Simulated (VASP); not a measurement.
# How U changes Ni3Se4 (Wilkmanite)

What does DFT+U do to Ni3Se4 (Wilkmanite)? The start is a cell from a database of measured crystal structures.

Program: VASP 6.6.1. Level of theory: PBEsol, spin-polarised from a ferromagnetic start; plane waves and PAW (Se, Ni), in the first sound run; inputs show where later runs differ. Results are calculated unless marked as measured.

Report form: the programs' logs are mostly left out.

## 1. Set-up

Symmetry: C2/m, No. 12, monoclinic system. Conventional cell: a = 12.142 Å, b = 3.633 Å, c = 6.190 Å, α = 90.00°, β = 120.61°, γ = 90.00°. Nearest to Se lie 5 Ni at 2.44 to 2.47 Å. Nearest to Se lie 4 Ni at 2.44 to 2.47 Å. Nearest to Ni lie 6 Se at 2.44 to 2.47 Å and 1 Ni at 2.61 Å. Nearest to Ni lie 6 Se at 2.44 to 2.46 Å and 2 Ni at 2.61 Å. Farther neighbours and most contacts between anions are not listed.

As a file:

```cif
data_structure
_symmetry_space_group_name_H-M 'P 1'
_symmetry_Int_Tables_number 1
_cell_length_a 6.3368
_cell_length_b 6.3368
_cell_length_c 6.1903
_cell_angle_alpha 119.196
_cell_angle_beta 119.196
_cell_angle_gamma 33.316
_cell_volume 117.51
loop_
_atom_site_label
_atom_site_type_symbol
_atom_site_fract_x
_atom_site_fract_y
_atom_site_fract_z
_atom_site_occupancy
Se1 Se 0.62467 0.62467 0.29134 1
Se2 Se 0.37533 0.37533 0.70866 1
Se3 Se 0.12467 0.12467 0.79134 1
Se4 Se 0.87533 0.87533 0.20866 1
Ni5 Ni 0.25000 0.25000 0.25000 1
Ni6 Ni 0.75000 0.75000 0.75000 1
Ni7 Ni 0.00000 0.00000 0.00000 1
```

## 2. Series over U, start order fm, U 0

U penalises partly filled orbitals; repeating the run over U shows how far moments and gap depend on it.

The input, INCAR:

```
SYSTEM = Ni3Se4
PREC = Normal
ENCUT = 350
EDIFF = 1E-06
NELM = 150
ISMEAR = 0
SIGMA = 0.05
LREAL = .FALSE.
ALGO = Normal
GGA = PS
NBANDS = 38
ISPIN = 2
MAGMOM = 0 0 0 0 1 1 1
LASPH = .TRUE.
LMAXMIX = 4
LORBIT = 11
LWAVE = .FALSE.
LCHARG = .FALSE.
KPAR = 2
AMIX = 0.2
BMIX = 1E-04
AMIX_MAG = 0.8
BMIX_MAG = 1E-04
NEDOS = 1200
```

The input, POSCAR:

```
Ni3Se4
1.0
    6.0708910180     -1.8165000000      0.0000000000
    6.0708910180      1.8165000000      0.0000000000
   -3.1519490422      0.0000000000      5.3277952984
Se Ni
4 3
Direct
    0.6246700000      0.6246700000      0.2913400000
    0.3753300000      0.3753300000      0.7086600000
    0.1246700000      0.1246700000      0.7913400000
    0.8753300000      0.8753300000      0.2086600000
    0.2500000000      0.2500000000      0.2500000000
    0.7500000000      0.7500000000      0.7500000000
    0.0000000000      0.0000000000      0.0000000000
```

The input, KPOINTS:

```
Automatic mesh
0
Gamma
5 5 3
0 0 0
```

The projector-augmented-wave data sets are Se and Ni (PBE family, release 64).

Launch:

```
$ mpirun -np 2 vasp_std
```

Wall time 75 s (2 MPI ranks of Intel Xeon Platinum 8488C (Sapphire Rapids), shared host); peak memory 0.45 GiB; 2.5 min of CPU time.

The k-mesh is coarse for a metal. The PAW data sets were made with PBE, which is usual practice but a small mismatch for other functionals.

Numbers from this step:

| Quantity | Value |
| --- | --- |
| electronic cycles | 26 |
| electrons | 54 |
| free energy (TOTEN) | -35.89 eV |
| energy at zero smearing | -35.88 eV |
| Fermi energy | 6.302 eV |
| moment of the cell, from the last line of the log | -0.0255 μB |
| metallic | yes |

Spin moment in the PAW sphere by atom:

| atom | spin moment in the PAW sphere (μB) |
| --- | --- |
| Se1 | -0.0010 |
| Se2 | -0.0010 |
| Se3 | -0.0010 |
| Se4 | -0.0010 |
| Ni5 | -0.0080 |
| Ni6 | -0.0080 |
| Ni7 | -0.0010 |

Force by atom:

| atom | x (eV/Å) | y (eV/Å) | z (eV/Å) | size |
| --- | --- | --- | --- | --- |
| Se1 | 0.352 | 0.000 | 0.421 | 0.549 |
| Se2 | -0.352 | 0.000 | -0.421 | 0.549 |
| Se3 | 0.502 | 0.000 | -0.028 | 0.503 |
| Se4 | -0.502 | 0.000 | 0.028 | 0.503 |
| Ni5 | 0.743 | 0.000 | -0.366 | 0.829 |
| Ni6 | -0.743 | 0.000 | 0.366 | 0.829 |
| Ni7 | 0.000 | 0.000 | 0.000 | 0.000 |

Energy at zero smearing: -35.88211 eV.

## 3. Series over U, start order AFM, U 0

This step: PBEsol, spin-polarised from a ferrimagnetic start; plane waves and PAW (Se, Ni) (VASP 6.6.1).

Edit INCAR of step 2 so:

```diff
@@ -12,3 +12,3 @@
 ISPIN = 2
-MAGMOM = 0 0 0 0 1 1 1
+MAGMOM = 0 0 0 0 1 -1 1
 LASPH = .TRUE.
```

POSCAR is that of step 2.

KPOINTS is that of step 2.

Launch:

```
$ mpirun -np 2 vasp_std
```

The job ended after 57 s (2 MPI ranks; peak memory 0.45 GiB).

Numbers from this step:

| Quantity | Value |
| --- | --- |
| electronic cycles | 19 |
| Fermi energy | 6.301 eV |
| moment of the cell, from the last line of the log | -0.0721 μB |
| DOS at the Fermi level | 7.928 states/eV/cell |

The density of states has structure finer than the step of the table below, so its rows give means over 1 eV, whole bins alone (the curve runs from -12.0 to 7.93 eV). Peaks (eV: height): total up -4.3: 5.67, -3.2: 4.70, -1.8: 12.6, -0.7: 5.54; total down -4.3: 5.91, -3.2: 4.89, -1.8: 12.5, -0.7: 5.57; Se p up -4.3: 1.76, -3.8: 1.32, -3.2: 1.23, 1.2: 1.50; Se p down -4.3: 1.82, -3.8: 1.28, -3.2: 1.25, 1.2: 1.44; Ni s up 4.5: 0.477, 4.8: 0.351, 5.1: 0.662, 5.8: 0.500.

Means over bins of 0.088 eV. The density of states by energy, zero at the Fermi level; means over each step; 7 of 10 lines; values in states/eV/cell:

| energy (eV) | total up | total down | Se p up | Se p down | Ni s up | Ni s down | Ni p up |
| --- | --- | --- | --- | --- | --- | --- | --- |
| -8 | 0 | 0 | 0 | 0 | 0 | 0 | 0 |
| -7 | 0.651 | 0.657 | 0.208 | 0.210 | 0.112 | 0.113 | 0.0193 |
| -6 | 1.84 | 1.84 | 0.616 | 0.616 | 0.178 | 0.177 | 0.0721 |
| -5 | 1.74 | 1.75 | 0.581 | 0.584 | 0.0780 | 0.0779 | 0.0855 |
| -4 | 3.90 | 3.93 | 1.19 | 1.19 | 0.0537 | 0.0536 | 0.171 |
| -3 | 3.67 | 3.66 | 0.830 | 0.820 | 0.0217 | 0.0214 | 0.110 |
| -2 | 6.02 | 6.07 | 0.230 | 0.229 | 0.0377 | 0.0385 | 0.0414 |
| -1 | 3.95 | 3.89 | 0.452 | 0.454 | 0.0340 | 0.0336 | 0.0809 |
| 0 | 2.44 | 2.44 | 0.653 | 0.659 | 0.0217 | 0.0219 | 0.0729 |
| 1 | 2.33 | 2.33 | 0.853 | 0.860 | 0.0184 | 0.0180 | 0.0403 |
| 2 | 0.464 | 0.435 | 0.186 | 0.175 | 0.00109 | 0.00102 | 0.00309 |
| 3 | 0.0180 | 0.0189 | 6.4e-4 | 6.8e-4 | 0.00453 | 0.00473 | 0.00109 |
| 4 | 0.714 | 0.723 | 0.0539 | 0.0545 | 0.181 | 0.182 | 0.0382 |
| 5 | 1.37 | 1.37 | 0.132 | 0.132 | 0.270 | 0.270 | 0.0845 |
| 6 | 1.58 | 1.59 | 0.179 | 0.179 | 0.205 | 0.205 | 0.130 |
| 7 | 2.01 | 2.01 | 0.167 | 0.167 | 0.0878 | 0.0875 | 0.285 |

Force by atom:

| atom | x (eV/Å) | y (eV/Å) | z (eV/Å) | size |
| --- | --- | --- | --- | --- |
| Se1 | 0.351 | 0.000 | 0.421 | 0.548 |
| Se2 | -0.351 | 0.000 | -0.421 | 0.548 |
| Se3 | 0.502 | 0.000 | -0.028 | 0.503 |
| Se4 | -0.502 | 0.000 | 0.028 | 0.503 |
| Ni5 | 0.743 | 0.000 | -0.366 | 0.828 |
| Ni6 | -0.743 | 0.000 | 0.366 | 0.828 |
| Ni7 | 0.000 | 0.000 | 0.000 | 0.000 |

Energy at zero smearing: -35.88218 eV.

## 4. Series over U, start order fm, U 1

This step: PBEsol, DFT+U (Ni d 1 eV), spin-polarised from a ferromagnetic start; plane waves and PAW (Se, Ni) (VASP 6.6.1).

Edit INCAR of step 3 so:

```diff
@@ -12,3 +12,9 @@
 ISPIN = 2
-MAGMOM = 0 0 0 0 1 -1 1
+MAGMOM = 0 0 0 0 1 1 1
+LDAU = .TRUE.
+LDAUTYPE = 2
+LDAUL = -1 2
+LDAUU = 0 1
+LDAUJ = 0 0
+LDAUPRINT = 1
 LASPH = .TRUE.
```

POSCAR is that of step 3.

KPOINTS is that of step 3.

Launch:

```
$ mpirun -np 2 vasp_std
```

It took 64 s on 2 MPI ranks; peak memory 0.45 GiB.

The magnetic state follows from one typed start and may not be the lowest.

Spin moment in the PAW sphere by atom:

| atom | spin moment in the PAW sphere (μB) |
| --- | --- |
| Se1 | 0.012 |
| Se2 | 0.012 |
| Se3 | 0.012 |
| Se4 | 0.012 |
| Ni5 | 0.138 |
| Ni6 | 0.138 |
| Ni7 | -0.016 |

Energy at zero smearing: -34.00558 eV.

## 5. Series over U, start order AFM, U 1

This step: PBEsol, DFT+U (Ni d 1 eV), spin-polarised from a ferrimagnetic start; plane waves and PAW (Se, Ni) (VASP 6.6.1).

Edit INCAR of step 4 so:

```diff
@@ -12,3 +12,3 @@
 ISPIN = 2
-MAGMOM = 0 0 0 0 1 1 1
+MAGMOM = 0 0 0 0 1 -1 1
 LDAU = .TRUE.
```

POSCAR is that of step 4.

KPOINTS is that of step 4.

Launch:

```
$ mpirun -np 2 vasp_std
```

Wall time 65 s (2 MPI ranks); peak memory 0.45 GiB; 2.1 min of CPU time.

Spin moment in the PAW sphere by atom:

| atom | spin moment in the PAW sphere (μB) |
| --- | --- |
| Se1 | -0.012 |
| Se2 | -0.012 |
| Se3 | -0.012 |
| Se4 | -0.012 |
| Ni5 | -0.139 |
| Ni6 | -0.138 |
| Ni7 | 0.016 |

Energy at zero smearing: -34.00558 eV.

The run ends at a pressure of -5.26 GPa, with forces up to 0.81 eV/Å.

## 6. Series over U, start order fm, U 2

This step: PBEsol, DFT+U (Ni d 2 eV), spin-polarised from a ferromagnetic start; plane waves and PAW (Se, Ni) (VASP 6.6.1).

Edit INCAR of step 5 so:

```diff
@@ -12,3 +12,3 @@
 ISPIN = 2
-MAGMOM = 0 0 0 0 1 -1 1
+MAGMOM = 0 0 0 0 1 1 1
 LDAU = .TRUE.
@@ -16,3 +16,3 @@
 LDAUL = -1 2
-LDAUU = 0 1
+LDAUU = 0 2
 LDAUJ = 0 0
```

POSCAR is that of step 5.

KPOINTS is that of step 5.

Launch:

```
$ mpirun -np 2 vasp_std
```

The job ended after 74 s (2 MPI ranks; peak memory 0.45 GiB).

Energy at zero smearing: -32.18693 eV.

The run ends at a pressure of -5.67 GPa, with forces up to 0.78 eV/Å.

## 7. Series over U, start order AFM, U 2

This step: PBEsol, DFT+U (Ni d 2 eV), spin-polarised from a ferrimagnetic start; plane waves and PAW (Se, Ni) (VASP 6.6.1).

Edit INCAR of step 6 so:

```diff
@@ -12,3 +12,3 @@
 ISPIN = 2
-MAGMOM = 0 0 0 0 1 1 1
+MAGMOM = 0 0 0 0 1 -1 1
 LDAU = .TRUE.
```

POSCAR is that of step 6.

KPOINTS is that of step 6.

Launch:

```
$ mpirun -np 2 vasp_std
```

Run time: 90 s. Hardware: 2 MPI ranks; peak memory 0.46 GiB.

Spin moment in the PAW sphere by atom:

| atom | spin moment in the PAW sphere (μB) |
| --- | --- |
| Se1 | -0.003 |
| Se2 | -0.003 |
| Se3 | -0.002 |
| Se4 | -0.002 |
| Ni5 | -0.326 |
| Ni6 | -0.327 |
| Ni7 | 0.215 |

Energy at zero smearing: -32.18693 eV.

The run ends at a pressure of -5.66 GPa, with forces up to 0.78 eV/Å.

## 8. Series over U, start order fm, U 4

This step: PBEsol, DFT+U (Ni d 4 eV), spin-polarised from a ferromagnetic start; plane waves and PAW (Se, Ni) (VASP 6.6.1).

Edit INCAR of step 7 so:

```diff
@@ -12,3 +12,3 @@
 ISPIN = 2
-MAGMOM = 0 0 0 0 1 -1 1
+MAGMOM = 0 0 0 0 1 1 1
 LDAU = .TRUE.
@@ -16,3 +16,3 @@
 LDAUL = -1 2
-LDAUU = 0 2
+LDAUU = 0 4
 LDAUJ = 0 0
```

POSCAR is that of step 7.

KPOINTS is that of step 7.

Launch:

```
$ mpirun -np 2 vasp_std
```

The job ended after 4.5 min (2 MPI ranks; peak memory 0.46 GiB; 8.8 min of CPU time).

Energy at zero smearing: -28.67386 eV.

The run ends at a pressure of -7.37 GPa, with forces up to 0.81 eV/Å.

## 9. Series over U, start order AFM, U 4

This step: PBEsol, DFT+U (Ni d 4 eV), spin-polarised from a ferrimagnetic start; plane waves and PAW (Se, Ni) (VASP 6.6.1).

Edit INCAR of step 8 so:

```diff
@@ -12,3 +12,3 @@
 ISPIN = 2
-MAGMOM = 0 0 0 0 1 1 1
+MAGMOM = 0 0 0 0 1 -1 1
 LDAU = .TRUE.
```

POSCAR is that of step 8.

KPOINTS is that of step 8.

Launch:

```
$ mpirun -np 2 vasp_std
```

Wall time 99 s (2 MPI ranks); peak memory 0.46 GiB; 3.2 min of CPU time.

Energy at zero smearing: -28.80146 eV.

The run ends at a pressure of -4.11 GPa, with forces up to 0.98 eV/Å.

## 10. Series over U, start order fm, U 6

This step: PBEsol, DFT+U (Ni d 6 eV), spin-polarised from a ferromagnetic start; plane waves and PAW (Se, Ni) (VASP 6.6.1).

Edit INCAR of step 9 so:

```diff
@@ -12,8 +12,8 @@
 ISPIN = 2
-MAGMOM = 0 0 0 0 1 -1 1
+MAGMOM = 0 0 0 0 1 1 1
 LDAU = .TRUE.
-LDAUTYPE = 2
+LDAUTYPE = 1
 LDAUL = -1 2
-LDAUU = 0 4
-LDAUJ = 0 0
+LDAUU = 0 6
+LDAUJ = 0 0.5
 LDAUPRINT = 1
```

POSCAR is that of step 9.

KPOINTS is that of step 9.

Launch:

```
$ mpirun -np 2 vasp_std
```

Elapsed: 92 s, on 2 MPI ranks; peak memory 0.45 GiB.

Energy at zero smearing: -26.86674 eV.

The run ends at a pressure of -1.35 GPa, with forces up to 0.82 eV/Å.

## 11. Series over U, start order AFM, U 6

This step: PBEsol, DFT+U (Ni d 6 eV), spin-polarised from a ferrimagnetic start; plane waves and PAW (Se, Ni) (VASP 6.6.1).

Edit INCAR of step 10 so:

```diff
@@ -12,3 +12,3 @@
 ISPIN = 2
-MAGMOM = 0 0 0 0 1 1 1
+MAGMOM = 0 0 0 0 1 -1 1
 LDAU = .TRUE.
```

POSCAR is that of step 10.

KPOINTS is that of step 10.

Launch:

```
$ mpirun -np 2 vasp_std
```

It took 75 s on 2 MPI ranks; peak memory 0.46 GiB; 2.5 min of CPU time.

Energy at zero smearing: -26.89704 eV.

The run ends at a pressure of -1.21 GPa, with forces up to 1.0 eV/Å.

## 12. Summary

This step: DFT+U series, PBEsol; plane waves and PAW (VASP 6.6.1).

This step runs nothing: it gathers the runs above.

Energies at different U are not comparable. U series, by row:

| U (eV) | J (eV) | LDAUTYPE | start | energy (eV/atom) | mean moment (μB) | gap on the mesh (eV) | pressure (GPa) |
| --- | --- | --- | --- | --- | --- | --- | --- |
| 0 | 0 | - | fm | -5.126 | 0.005667 | 0 | -4.588 |
| 0 | 0 | - | afm | -5.126 | 0.017 | 0 | -4.584 |
| 1 | 0 | 2 | fm | -4.858 | 0.09733 | 0 | -5.257 |
| 1 | 0 | 2 | afm | -4.858 | 0.09767 | 0 | -5.262 |
| 2 | 0 | 2 | fm | -4.598 | 0.2897 | 0 | -5.666 |
| 2 | 0 | 2 | afm | -4.598 | 0.2893 | 0 | -5.659 |
| 4 | 0 | 2 | fm | -4.096 | 0.355 | 0 | -7.369 |
| 4 | 0 | 2 | afm | -4.114 | 0.7523 | 0 | -4.113 |
| 6 | 0.5 | 1 | fm | -3.838 | 0.9413 | 0 | -1.35 |
| 6 | 0.5 | 1 | afm | -3.842 | 1.072 | 0 | -1.209 |

## 13. What came out

- U = 0 eV, J = 0 eV, fm start: mean size of the moments 0.01 μB
- U = 0 eV, J = 0 eV, afm start: mean size of the moments 0.02 μB
- U = 1 eV, J = 0 eV, fm start: mean size of the moments 0.10 μB
- U = 1 eV, J = 0 eV, afm start: mean size of the moments 0.10 μB
- U = 2 eV, J = 0 eV, fm start: mean size of the moments 0.29 μB
- U = 2 eV, J = 0 eV, afm start: mean size of the moments 0.29 μB
- U = 4 eV, J = 0 eV, fm start: mean size of the moments 0.35 μB
- U = 4 eV, J = 0 eV, afm start: mean size of the moments 0.75 μB
- U = 6 eV, J = 0.5 eV, fm start: mean size of the moments 0.94 μB
- U = 6 eV, J = 0.5 eV, afm start: mean size of the moments 1.07 μB

For the ferromagnetic start without J, from U = 0 to 4 eV the mean moment goes from 0.01 to 0.35 μB, the cell stays metallic, and the pressure goes from -4.6 to -7.4 GPa. A jump between neighbouring rows can also mean that the runs ended in different spin or orbital states. U acts inside the PAW spheres, so the same number means something else in a code with other projectors.

## A fault in the set-up: the electronic cycle stopped too early

The electronic cycle of the density-of-states run in step 8 ended like this:

```text
DAV:  82    -0.286763907606E+02   -0.45157E-03   -0.56428E-04  5758   0.298E-01    0.217E-01
DAV:  83    -0.286764763937E+02   -0.85633E-04   -0.92964E-05  4846   0.871E-02    0.219E-01
DAV:  84    -0.286764759179E+02    0.47584E-06   -0.46670E-06  3612   0.167E-02
```

It met EDIFF = 1e-06 eV while the density's residual, rms(c) in the last column, was still 0.022. EDIFF only tests the change in energy from one step to the next, and that can pause while the density is still moving.

The rerun has a tighter EDIFF. Gentler mixing helps it to converge. Changes to INCAR:

```diff
-EDIFF = 1E-06
+EDIFF = 1E-09
-NELM = 150
+NELM = 500
-AMIX = 0.2
+AMIX = 0.1
-BMIX = 1E-04
+BMIX = 1
-AMIX_MAG = 0.8
+AMIX_MAG = 0.4
-BMIX_MAG = 1E-04
+BMIX_MAG = 1
+AMIN = 0.01
```

Started by `mpirun -np 2 vasp_std`, it ends with:

```text
DAV: 268    -0.287382497851E+02    0.76961E-08   -0.53337E-09  2832   0.828E-04    0.123E-04
DAV: 269    -0.287382497895E+02   -0.43729E-08   -0.10109E-08  2948   0.142E-03    0.209E-04
DAV: 270    -0.287382497900E+02   -0.56934E-09   -0.32844E-09  2518   0.589E-04
   1 F= -.28738250E+02 E0= -.28735364E+02  d E =-.577151E-02  mag=     1.9081
```

The runs of the test:

| run | EDIFF (eV) | last rms(c) | energy (eV) | pressure (GPa) | wall time |
| --- | --- | --- | --- | --- | --- |
| first run | 1e-06 | 2.2e-02 | -28.6739 | -7.37 | 4.5 min |
| test | 1e-08 | 6.6e-05 | -28.7354 | -4.89 | 7.2 min |
| rerun | 1e-09 | 2.1e-05 | -28.7354 | -4.89 | 7.1 min |

The last step of the series changes these results by at most 0.0001 eV and 0.01 GPa, which is about how well the rerun is converged in this setting. The first run was on 2 MPI ranks of Intel Xeon Platinum 8488C (Sapphire Rapids), shared host. The new runs used another build of VASP 6.6.1, on 2 MPI ranks of AMD EPYC (Zen 4) in a virtual machine, shared host.

The energy goes from -28.6739 to -28.7354 eV and the pressure goes from -7.37 to -4.89 GPa. The rerun also ends with another magnetic moment than the first run. These values supersede the first ones. Other numbers and conclusions that rest on the first run may be off too.

[Lines on the potential files, build, host, timing and source positions are cut from VASP's logs without a mark.]

[Logs are printed without paths, hosts, clocks, repeated set-up lines and the standing remarks that a program may print on its own settings, such as how far it seeks lower states.]

[Hosts, paths, dates, database ids (printed as entryN), source tags and the programs' standing remarks are cut or masked in the printed files.]

[Runs that stopped without an error message from VASP are left out.]

[In band tables of VASP the shares of atoms and orbitals are scaled to a sum of 1 inside the atoms' spheres.]
